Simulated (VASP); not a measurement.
# InSe: formation energy of a vacancy on the In site

Aim: the formation energy and local structure of a vacancy on the In site in InSe. The start is a cell from a database of measured crystal structures.

Main program and level: VASP 6.6.1; PBEsol; plane waves and PAW (In, Se), in the first sound run; inputs show where later runs differ.

This is a report of a sequence of runs, with most program output left out.

The database entry behind the starting cell differs from later determinations by our own check (c about 1.7 % long), so it need not match the best structure at ambient conditions.

## (1) The host crystal

The structure is hexagonal, space group P6_3/mmc (No. 194). The conventional cell has a = 4.050 Å, b = 4.050 Å, c = 16.930 Å, α = 90.00°, β = 90.00°, γ = 120.00°. In has 3 Se at 2.52 Å nearest. Nearest to Se lie 3 In at 2.52 Å. Farther neighbours and most contacts between anions are not listed.

## (2) The host at zero pressure

First cell and atoms are relaxed at a raised cutoff, so that later runs start from this functional's own cell.

Contents of INCAR:

```
SYSTEM = InSe
PREC = Accurate
ENCUT = 350
EDIFF = 1E-06
NELM = 120
ISMEAR = 0
SIGMA = 0.05
LREAL = .FALSE.
ALGO = Normal
GGA = PS
NBANDS = 26
LORBIT = 11
LWAVE = .FALSE.
LCHARG = .FALSE.
KPAR = 4
IBRION = 2
NSW = 40
ISIF = 3
EDIFFG = -0.02
POTIM = 0.4
```

Contents of POSCAR:

```
InSe
1.0
    4.0500000000      0.0000000000      0.0000000000
   -2.0250000000      3.5074028853      0.0000000000
    0.0000000000      0.0000000000     16.9300000000
In Se
4 4
Direct
    0.6666666667      0.3333333333      0.8430000000
    0.3333333333      0.6666666667      0.3430000000
    0.6666666667      0.3333333333      0.6570000000
    0.3333333333      0.6666666667      0.1570000000
    0.6666666667      0.3333333333      0.3980000000
    0.3333333333      0.6666666667      0.8980000000
    0.6666666667      0.3333333333      0.1020000000
    0.3333333333      0.6666666667      0.6020000000
```

Contents of KPOINTS:

```
Automatic mesh
0
Gamma
5 5 2
0 0 0
```

PAW data sets: In and Se (PBE family, release 64).

Started as:

```bash
$ mpirun -np 4 vasp_std
```

Run time: 3.2 min. Hardware: 4 MPI ranks of AMD EPYC 7R43, shared host; peak memory 1.1 GiB; 13 min of CPU time.

The gap is read on the k-mesh alone, so it is an upper bound where the band edges lie off the mesh. The PAW data sets were made with PBE, which is usual practice but a small mismatch for other functionals. The data set In keeps the semicore shell frozen, which is cheaper and a little less accurate. The run keeps the 24 symmetry operations of its start, so it cannot find a distortion of lower symmetry.

Relaxation path:

```tsv
step	energy less that of the first step (eV)	largest force (eV/Å)	pressure (GPa)	volume (Å³)
1	0.0000	2.9903	6.62	240.49
2	-1.2959	0.3267	-3.90	276.39
3	-1.4113	0.9333	-2.21	267.18
4	-1.6795	0.5037	-1.50	256.92
5	-1.7864	0.2224	-0.35	246.05
6	-1.8689	0.2855	0.43	240.90
7	-1.8917	0.3675	1.56	234.34
8	-1.8959	0.3451	1.21	236.17
9	-1.9300	0.0605	-0.26	239.79
10	-1.9322	0.0325	0.02	239.10
11	-1.9322	0.0362	0.04	239.04
12	-1.9324	0.0148	0.00	239.14
```

```tsv
conventional cell, symmetrised	before	after	change
a (Å)	4.050	4.029	-0.5 %
b (Å)	4.050	4.029	-0.5 %
c (Å)	16.930	17.014	+0.5 %
volume (Å³/atom)	30.06	29.89	-0.6 %
```

The atoms that moved most (Å, as changes of fractional coordinates times the final cell):

```tsv
atom	dx	dy	dz	length
In2	0.000	0.000	-0.197	0.197
In3	0.000	0.000	0.197	0.197
In4	0.000	0.000	0.197	0.197
In1	0.000	0.000	-0.197	0.197
Se5	0.000	0.000	0.153	0.153
Se6	0.000	0.000	0.153	0.153
Se8	0.000	0.000	-0.153	0.153
Se7	0.000	0.000	-0.153	0.153
```

The relaxed structure:

```
In Se
1.0
     4.02860    0.00000    0.00000
    -2.01430    3.48887    0.00000
     0.00000    0.00000   17.01404
In Se
4 4
Direct
  0.66667 0.33333 0.83141
  0.33333 0.66667 0.33141
  0.66667 0.33333 0.66859
  0.33333 0.66667 0.16859
  0.66667 0.33333 0.40701
  0.33333 0.66667 0.90701
  0.66667 0.33333 0.09299
  0.33333 0.66667 0.59299
```

A gap read on the k-mesh alone can miss the band edges.

This step gave:

```
electronic cycles              : 100
electrons                      : 36
free energy (TOTEN)            : -31.07 eV
Fermi energy                   : 2.806 eV
metallic                       : no
gap on the k-mesh              : 0.3939 eV
least direct gap on the k-mesh : 0.3939 eV
```

The run ended after 12 ionic steps, 1.932 eV below its first step, once forces and stress met EDIFFG = -0.02.

## (3) Screening in the host

Charged cells interact with their images through the host's screening, so the correction needs its dielectric constant.

Contents of INCAR:

```
SYSTEM = InSe
PREC = Accurate
ENCUT = 300
EDIFF = 1E-08
NELM = 120
ISMEAR = 0
SIGMA = 0.05
LREAL = .FALSE.
ALGO = Normal
GGA = PS
NBANDS = 26
LWAVE = .FALSE.
LCHARG = .FALSE.
KPAR = 4
LEPSILON = .TRUE.
IBRION = 8
NSW = 1
```

Contents of POSCAR:

```
InSe
1.0
    4.0286037980      0.0000000000      0.0000000000
   -2.0143018990      3.4888732309      0.0000000000
    0.0000000000      0.0000000000     17.0140360000
In Se
4 4
Direct
    0.6666666667      0.3333333333      0.8314070554
    0.3333333333      0.6666666667      0.3314070554
    0.6666666667      0.3333333333      0.6685929446
    0.3333333333      0.6666666667      0.1685929446
    0.6666666667      0.3333333333      0.4070062334
    0.3333333333      0.6666666667      0.9070062334
    0.6666666667      0.3333333333      0.0929937666
    0.3333333333      0.6666666667      0.5929937666
```

Contents of KPOINTS:

```
Automatic mesh
0
Gamma
7 7 2
0 0 0
```

Started as:

```bash
$ mpirun -np 4 vasp_std
```

Wall time 7.3 min (4 MPI ranks); peak memory 1.9 GiB; 29 min of CPU time.

Energies printed during the response cycles are not total energies of the cell. With a direct gap this small, the dielectric response converges slowly with the mesh, so tensor and charges are uncertain; a mesh that holds the point of the least gap tends to give too large a tensor.

This step gave:

| Item | Value |
| --- | --- |
| pressure of the cell | -0.04245 GPa |
| largest force of the cell | 0.01475 eV/Å |
| Fermi energy | 2.802 eV |
| gap on the k-mesh | 0.3947 eV |
| least direct gap on the k-mesh | 0.3947 eV |

Electronic dielectric tensor with local fields:

```
 8.40  0.00  0.00
 0.00  8.40  0.00
 0.00  0.00 22.02
```

Ionic part of the static dielectric tensor:

```
3.39 0.00 0.00
0.00 3.39 0.00
0.00 0.00 0.60
```

Born effective charge (e), principal values of the symmetric part by kind of site:

```tsv
atom	atoms with these values	low	middle	high	mean
In1	4	1.13	2.46	2.46	2.01
Se5	4	-2.46	-2.46	-1.13	-2.01
```

In full for Se5:

```
-2.46  0.00  0.00
 0.00 -2.46  0.00
 0.00  0.00 -1.13
```

Lines of the infrared spectrum (strongest = 100):

```tsv
position (cm⁻¹)	lines merged	squared mode dipole, relative
13	2	0.0
22	1	0.0
36	2	0.0
37	2	0.0
103	1	0.0
106	1	0.0
173	4	0.0
177	4	100
193	1	11
203	1	0.0
228	1	0.0
229	1	0.0
```

The electrons screen with a mean of 12.94 and the ions add 2.46; the sum enters the correction.

## (4) The supercell without the defect

System of this step: InSe. It takes space group P6_3/mmc (No. 194, hexagonal). The conventional cell has a = 4.029 Å, b = 4.029 Å, c = 17.014 Å, α = 90.00°, β = 90.00°, γ = 120.00°. In has 3 Se at 2.66 Å and 1 In at 2.77 Å nearest. Nearest to Se lie 3 In at 2.66 Å. Farther neighbours and most contacts between anions are not listed.

The same cell, mesh and cutoff without the defect give the energy to subtract and, in a gapped host, the band edges to count from, so that most errors cancel.

Contents of INCAR:

```
SYSTEM = InSe
PREC = Normal
ENCUT = 300
EDIFF = 1E-05
NELM = 120
ISMEAR = 0
SIGMA = 0.05
LREAL = Auto
ALGO = Fast
GGA = PS
NBANDS = 96
LORBIT = 11
LWAVE = .FALSE.
LCHARG = .FALSE.
NCORE = 4
```

Contents of POSCAR:

```
InSe
1.0
    8.0572075960      0.0000000000      0.0000000000
   -4.0286037980      6.9777464618      0.0000000000
    0.0000000000      0.0000000000     17.0140360000
In Se
16 16
Direct
    0.3333333334      0.1666666666      0.8314070554
    0.3333333334      0.6666666666      0.8314070554
    0.8333333334      0.1666666666      0.8314070554
    0.8333333334      0.6666666666      0.8314070554
    0.1666666666      0.3333333334      0.3314070554
    0.1666666666      0.8333333333      0.3314070554
    0.6666666667      0.3333333334      0.3314070554
    0.6666666666      0.8333333333      0.3314070554
    0.3333333334      0.1666666666      0.6685929446
    0.3333333334      0.6666666666      0.6685929446
    0.8333333334      0.1666666666      0.6685929446
    0.8333333334      0.6666666666      0.6685929446
    0.1666666666      0.3333333334      0.1685929446
    0.1666666666      0.8333333333      0.1685929446
    0.6666666667      0.3333333334      0.1685929446
    0.6666666666      0.8333333333      0.1685929446
    0.3333333334      0.1666666666      0.4070062334
    0.3333333334      0.6666666666      0.4070062334
    0.8333333334      0.1666666666      0.4070062334
    0.8333333334      0.6666666666      0.4070062334
    0.1666666666      0.3333333334      0.9070062334
    0.1666666666      0.8333333333      0.9070062334
    0.6666666667      0.3333333334      0.9070062334
    0.6666666666      0.8333333333      0.9070062334
    0.3333333334      0.1666666666      0.0929937666
    0.3333333334      0.6666666666      0.0929937666
    0.8333333334      0.1666666666      0.0929937666
    0.8333333334      0.6666666666      0.0929937666
    0.1666666666      0.3333333334      0.5929937666
    0.1666666666      0.8333333333      0.5929937666
    0.6666666667      0.3333333334      0.5929937666
    0.6666666666      0.8333333333      0.5929937666
```

Contents of KPOINTS:

```
Automatic mesh
0
Gamma
2 2 1
0 0 0
```

Started as:

```bash
$ mpirun -np 4 vasp_std
```

Wall time 15 s (4 MPI ranks); peak memory 0.57 GiB; 58 s of CPU time.

This step gave:

| Property | Result |
| --- | --- |
| electronic cycles | 15 |
| electrons | 144 |
| free energy (TOTEN) | -123.6958 eV |
| Fermi energy | 2.818 eV |
| gap on the k-mesh | 0.3878 eV |

No direct gap is given, since this cell folds other wave vectors onto the zone centre.

The perfect cell has a gap of 0.39 eV on this mesh, with its valence-band top at 2.624 eV, and charged states follow.

## (5) Reference In

This step: PBEsol; plane waves and PAW (In) (VASP 6.6.1).

System of this step: In. Symmetry: I4/mmm, No. 139, tetragonal system. The conventional cell has a = 3.246 Å, b = 3.246 Å, c = 4.939 Å, α = 90.00°, β = 90.00°, γ = 90.00°. Nearest to In lie 12 In at 3.25 to 3.37 Å.

The reference for In is its crystal, relaxed at the cutoff of the large cell.

Contents of INCAR:

```
SYSTEM = In
PREC = Normal
ENCUT = 300
EDIFF = 1E-05
NELM = 120
ISMEAR = 1
SIGMA = 0.1
LREAL = Auto
ALGO = Fast
GGA = PS
NBANDS = 7
LORBIT = 11
LWAVE = .FALSE.
LCHARG = .FALSE.
KPAR = 4
IBRION = 2
NSW = 25
ISIF = 3
EDIFFG = -0.02
POTIM = 0.4
```

Contents of POSCAR:

```
In
1.0
   -1.6228100628      1.6228100628      2.4694200000
    1.6228100628     -1.6228100628      2.4694200000
    1.6228100628      1.6228100628     -2.4694200000
In
1
Direct
    0.0000000000      0.0000000000      0.0000000000
```

Contents of KPOINTS:

```
Automatic mesh
0
Gamma
11 11 11
0 0 0
```

The projector-augmented-wave data sets are In (PBE family, release 64).

Started as:

```bash
$ mpirun -np 4 vasp_std
```

Wall time 6 s (4 MPI ranks); peak memory 0.33 GiB.

This run has no spin polarisation. Its electron count is odd, so without a moment it is a metal by construction. The k-mesh is coarse for a metal. The run keeps the 16 symmetry operations of its start, so it cannot find a distortion of lower symmetry.

The steps of the relaxation:

```tsv
step	energy less that of the first step (eV)	largest force (eV/Å)	pressure (GPa)	volume (Å³)
1	0.0000	0.0000	-0.43	26.01
2	-0.0005	0.0000	-0.06	25.80
3	-0.0006	0.0000	0.08	25.71
4	-0.0006	0.0000	0.11	25.68
5	-0.0009	0.0000	0.11	25.67
6	-0.0018	0.0000	0.14	25.65
7	-0.0019	0.0000	0.16	25.64
8	-0.0019	0.0000	-0.07	25.79
```

```tsv
conventional cell, symmetrised	before	after	change
a (Å)	3.246	3.270	+0.7 %
b (Å)	3.246	3.270	+0.7 %
c (Å)	4.939	4.825	-2.3 %
volume (Å³/atom)	26.01	25.79	-0.8 %
```

Final coordinates:

```
In
1.0
    -1.63482    1.63482    2.41263
     1.63482   -1.63482    2.41263
     1.63482    1.63482   -2.41263
In
1
Direct
  0.00000 0.00000 0.00000
```

Numbers from this step:

- electronic cycles: 30
- electrons: 3
- free energy (TOTEN): -2.971 eV
- energy at zero smearing: -2.971 eV
- Fermi energy: 4.966 eV
- metallic: yes

The run ended after 8 ionic steps, 0.002 eV below its first step, once forces and stress met EDIFFG = -0.02.

Energy at zero smearing: -2.97124 eV.

## (6) Reference Se

This step: PBEsol; plane waves and PAW (Se) (VASP 6.6.1).

System of this step: Se. The structure is trigonal, space group P3_121 (No. 152). Conventional cell: a = 4.505 Å, b = 4.505 Å, c = 4.979 Å, α = 90.00°, β = 90.00°, γ = 120.00°. Nearest to Se lie 2 Se at 2.38 Å.

Se is not exchanged here; its energy serves the host's formation enthalpy.

Edit INCAR of step 5 so:

```diff
@@ -1,2 +1,2 @@
-SYSTEM = In
+SYSTEM = Se
 PREC = Normal
@@ -5,3 +5,3 @@
 NELM = 120
-ISMEAR = 1
+ISMEAR = 0
 SIGMA = 0.1
@@ -10,3 +10,3 @@
 GGA = PS
-NBANDS = 7
+NBANDS = 15
 LORBIT = 11
```

Contents of POSCAR:

```
Se
1.0
    4.5048207049      0.0000000000      0.0000000000
   -2.2524103524      3.9012891699      0.0000000000
    0.0000000000      0.0000000000      4.9787963167
Se
3
Direct
    0.2178929800      0.0000000000      0.3333333300
    0.0000000000      0.2178929800      0.6666666700
    0.7821070200      0.7821070200      0.0000000000
```

Contents of KPOINTS:

```
Automatic mesh
0
Gamma
7 7 6
0 0 0
```

PAW data sets: Se (PBE family, release 64).

Started as:

```bash
$ mpirun -np 4 vasp_std
```

It took 33 s on 4 MPI ranks; peak memory 0.52 GiB.

After so large a change of volume the plane waves of the start cell no longer fit, so the final stress carries a basis-set error. The run keeps the 6 symmetry operations of its start, so it cannot find a distortion of lower symmetry.

Relaxation path:

```tsv
step	energy less that of the first step (eV)	largest force (eV/Å)	pressure (GPa)	volume (Å³)
1	0.0000	0.1970	-0.69	87.50
2	-0.0113	0.2192	-0.54	86.23
3	-0.0412	0.3040	0.13	82.49
4	-0.0681	0.4987	2.36	75.29
5	-0.0716	0.4769	2.30	75.07
6	-0.0811	0.4110	2.13	74.42
7	-0.0955	0.2954	2.01	73.13
8	-0.1075	0.1190	1.97	70.55
9	-0.1142	0.0677	1.34	71.23
10	-0.1209	0.0544	0.00	72.85
11	-0.1209	0.0648	-0.17	73.00
12	-0.1209	0.0618	-0.14	72.96
13	-0.1218	0.0519	-0.13	72.94
14	-0.1238	0.0243	-0.09	72.90
15	-0.1261	0.0279	0.00	72.80
16	-0.1262	0.0472	0.02	72.77
17	-0.1265	0.0265	-0.12	72.78
18	-0.1266	0.0055	-0.27	72.80
19	-0.1267	0.0066	-0.24	72.72
20	-0.1270	0.0071	-0.19	72.46
21	-0.1273	0.0071	-0.03	71.94
```

```tsv
conventional cell, symmetrised	before	after	change
a (Å)	4.505	4.018	-10.8 %
b (Å)	4.505	4.018	-10.8 %
c (Å)	4.979	5.147	+3.4 %
volume (Å³/atom)	29.17	23.98	-17.8 %
```

The atoms that moved most (Å, as changes of fractional coordinates times the final cell):

```tsv
atom	dx	dy	dz	length
Se3	-0.065	-0.113	0.000	0.130
Se1	0.130	0.000	0.000	0.130
Se2	-0.065	0.113	0.000	0.130
```

Final coordinates:

```
Se
1.0
     4.01755    0.00000    0.00000
    -2.00878    3.47930    0.00000
     0.00000    0.00000    5.14688
Se
3
Cartesian
  1.0055 0.0000 1.7156
  -0.5028 0.8708 3.4313
  1.5060 2.6085 0.0000
```

This step gave:

* electronic cycles: 108
* electrons: 18
* free energy (TOTEN): -11.55 eV
* Fermi energy: 4.184 eV
* metallic: no
* gap on the k-mesh: 0.8807 eV
* least direct gap on the k-mesh: 1.069 eV

The run ended after 21 ionic steps, 0.127 eV below its first step, once forces and stress met EDIFFG = -0.02.

Energy at zero smearing: -11.54989 eV.

## (7) Relaxing the defect, charge 0, spin collinear

This step: PBEsol, spin-polarised, with small moments to start from; plane waves and PAW (In, Se) (VASP 6.6.1).

System of this step: In15Se16. The cell holds 31 atoms: 15 In and 16 Se. Cell: a = 8.057 Å, b = 8.057 Å, c = 17.014 Å, α = 90.0°, β = 90.0°, γ = 120.0°. It derives from InSe. Nearest the centre at fractional (0.333, 0.167, 0.831): Se20 at 2.62 Å, Se22 at 2.65 Å, Se21 at 2.71 Å, In8 at 2.76 Å, In2 at 4.03 Å, In1 at 4.03 Å, In3 at 4.03 Å, Se24 at 4.45 Å.

Atoms within 3.3 Å of the defect's centre start slightly displaced, with symmetry off, so that a distortion can develop. The atoms relax at the host's fixed cell.

Contents of INCAR:

```
SYSTEM = In15Se16
PREC = Normal
ENCUT = 300
EDIFF = 1E-05
NELM = 120
ISMEAR = 0
SIGMA = 0.05
LREAL = Auto
ALGO = Fast
GGA = PS
NBANDS = 92
ISPIN = 2
MAGMOM = 0 0 0 0 0 0 0 0.6 0 0 0 0 0 0 0 0 0 0 0 0.6 0.6 0.6 0 0 0 0 0 0 0 0 0
LORBIT = 11
LWAVE = True
LCHARG = .TRUE.
NCORE = 4
IBRION = 2
NSW = 50
ISIF = 2
EDIFFG = -0.03
POTIM = 0.4
MAXMIX = 40
ISYM = 0
```

Contents of POSCAR:

```
In15Se16
1.0
    8.0572075960      0.0000000000      0.0000000000
   -4.0286037980      6.9777464618      0.0000000000
    0.0000000000      0.0000000000     17.0140360000
In Se
15 16
Direct
    0.3333333300      0.6666666700      0.8314070600
    0.8333333300      0.1666666700      0.8314070600
    0.8333333300      0.6666666700      0.8314070600
    0.1666666700      0.3333333300      0.3314070600
    0.1666666700      0.8333333300      0.3314070600
    0.6666666700      0.3333333300      0.3314070600
    0.6666666700      0.8333333300      0.3314070600
    0.3369912300      0.1638067400      0.6692127400
    0.3333333300      0.6666666700      0.6685929400
    0.8333333300      0.1666666700      0.6685929400
    0.8333333300      0.6666666700      0.6685929400
    0.1666666700      0.3333333300      0.1685929400
    0.1666666700      0.8333333300      0.1685929400
    0.6666666700      0.3333333300      0.1685929400
    0.6666666700      0.8333333300      0.1685929400
    0.3333333300      0.1666666700      0.4070062300
    0.3333333300      0.6666666700      0.4070062300
    0.8333333300      0.1666666700      0.4070062300
    0.8333333300      0.6666666700      0.4070062300
    0.1667128100      0.3282423600      0.9058394900
    0.1625269400      0.8283039100      0.9100731700
    0.6655273900      0.3347477000      0.9065503100
    0.6666666700      0.8333333300      0.9070062300
    0.3333333300      0.1666666700      0.0929937700
    0.3333333300      0.6666666700      0.0929937700
    0.8333333300      0.1666666700      0.0929937700
    0.8333333300      0.6666666700      0.0929937700
    0.1666666700      0.3333333300      0.5929937700
    0.1666666700      0.8333333300      0.5929937700
    0.6666666700      0.3333333300      0.5929937700
    0.6666666700      0.8333333300      0.5929937700
```

Contents of KPOINTS:

```
Automatic mesh
0
Gamma
2 2 1
0 0 0
```

The projector-augmented-wave data sets are In and Se (PBE family, release 64).

Started as:

```bash
$ mpirun -np 4 vasp_std
```

Run time: 26 min. Hardware: 4 MPI ranks; peak memory 0.79 GiB.

Step by step (22 of 50):

```tsv
step	energy less that of the first step (eV)	largest force (eV/Å)
1	0.0000	0.6954
3	-0.1319	0.3155
6	-0.2292	0.3666
8	-0.3084	0.3092
10	-0.3572	0.3937
13	-0.3937	0.2637
15	-0.4263	0.1090
17	-0.4377	0.1160
20	-0.4418	0.0774
22	-0.4475	0.0973
24	-0.4587	0.1180
27	-0.4838	0.3090
29	-0.4921	0.2869
31	-0.4926	0.2823
34	-0.5203	0.1720
36	-0.5333	0.1665
38	-0.5332	0.1672
41	-0.5473	0.1574
43	-0.5555	0.0859
45	-0.5608	0.0753
48	-0.5643	0.0988
50	-0.5705	0.0907
```

The atoms that moved most (Å):

```tsv
atom	dx	dy	dz	length
Se20	0.379	-0.260	-0.703	0.840
Se22	-0.322	-0.294	-0.612	0.751
In8	-0.081	0.157	-0.655	0.678
In11	-0.063	0.160	0.266	0.317
In3	0.086	-0.070	0.290	0.311
In9	0.063	0.170	0.248	0.307
Se28	-0.185	0.206	0.080	0.288
In2	0.024	-0.017	0.286	0.287
```

The relaxed structure:

```xyz
31
Lattice="8.0572 0.0000 0.0000 -4.0286 6.9777 0.0000 0.0000 0.0000 17.0140" Properties=species:S:1:pos:R:3 pbc="T T T"
In   -0.0457    4.5845   14.4004
In    6.0666    1.1460   14.4315
In    4.1145    4.5818   14.4361
In   -0.0031    2.3328    5.6362
In   -2.0167    5.8073    5.6189
In    4.0285    2.3332    5.6327
In    2.0144    5.8130    5.6222
In    1.9740    1.2998   10.7313
In    0.0632    4.8218   11.6236
In    6.0299    1.1064   11.5814
In    3.9661    4.8120   11.6417
In    0.0041    2.3264    2.8602
In   -2.0154    5.8201    2.8355
In    4.0229    2.3297    2.8562
In    2.0144    5.7986    2.8436
Se    2.0137    1.1594    6.9252
Se   -0.0043    4.6557    6.9240
Se    6.0405    1.1640    6.9161
Se    4.0310    4.6530    6.9254
Se    0.3994    2.0308   14.7087
Se   -1.9833    5.7463   15.6245
Se    3.6919    2.0414   14.8121
Se    2.0262    5.7531   15.5991
Se    2.0127    1.1720    1.5705
Se   -0.0087    4.6419    1.5642
Se    6.0435    1.1664    1.5845
Se    4.0350    4.6439    1.5593
Se   -0.1846    2.5318   10.1694
Se   -2.0201    5.7856   10.1696
Se    4.1525    2.5047   10.2008
Se    2.0143    5.8369   10.1092
```

The run used up its steps with a largest force of 0.09 eV/Å at its last finished step, so it is continued.

## A fault in the set-up: too coarse a k mesh for the dielectric tensor

The dielectric tensor of the dielectric run in step 3 comes from a 7×7×2 mesh. It converges far more slowly with the k mesh than the energy does, because the transitions with the least energy weigh most and often lie in a small part of the zone. VASP doesn't warn of that, so only denser meshes can show it.

The rerun has a denser mesh (without the modes, to save time). Changes to INCAR:

```diff
-KPAR = 4
-IBRION = 8
-NSW = 1
```

KPOINTS:

```
Automatic mesh
0
Gamma
42 42 12
0 0 0
```

VASP rounds the bands to 32 for these ranks. Before and after:

| run | k mesh | ε∞ xx | ε∞ zz | Born charge xx of the first In (e) | Born charge xx of the first Se (e) | wall time |
| --- | --- | --- | --- | --- | --- | --- |
| first run | 7×7×2 | 8.401 | 22.016 | 2.457 | -2.457 | 7.3 min |
| the same again | 7×7×2 | 8.401 | 22.016 | 2.457 | -2.457 | 1.7 min (on 32 ranks) |
| test | 11×11×3 | 8.044 | 11.717 | 2.424 | -2.424 | 84 s (on 32 ranks) |
| test | 14×14×4 | 8.027 | 9.799 | 2.422 | -2.422 | 3.1 min (on 32 ranks) |
| test | 21×21×6 | 8.034 | 8.812 | 2.422 | -2.422 | 8.2 min (on 32 ranks) |
| test | 28×28×8 | 8.038 | 8.619 | 2.422 | -2.422 | 17 min (on 32 ranks) |
| rerun | 42×42×12 | 8.040 | 8.546 | 2.422 | -2.422 | 1.6 h |

The last step of the series changes these results by at most 0.073 in ε∞ and 0.001 e, which is about how well the rerun is converged in this setting. The first run was on 4 MPI ranks of AMD EPYC 7R43 (Zen 3), shared host. The new runs used another build of VASP 6.6.1, and the rerun was on 8 MPI ranks of AMD EPYC (Zen 3) in a virtual machine, shared host.

ε∞ xx goes from 8.401 to 8.040 (-4.3 %) and ε∞ zz goes from 22.016 to 8.546 (-61.2 %). The new values replace the first ones. The other numbers above are still those of the first settings.

[end of part 1 of 2]

[Lines on the potential files, build, host, timing and source positions are cut from VASP's logs without a mark.]

[Logs are printed without paths, hosts, clocks, repeated set-up lines and the standing remarks that a program may print on its own settings, such as how far it seeks lower states.]

[Hosts, paths, dates, database ids (printed as entryN), source tags and the programs' standing remarks are cut or masked in the printed files.]

[Runs that stopped without an error message from VASP are left out.]

[In band tables of VASP the shares of atoms and orbitals are scaled to a sum of 1 inside the atoms' spheres.]
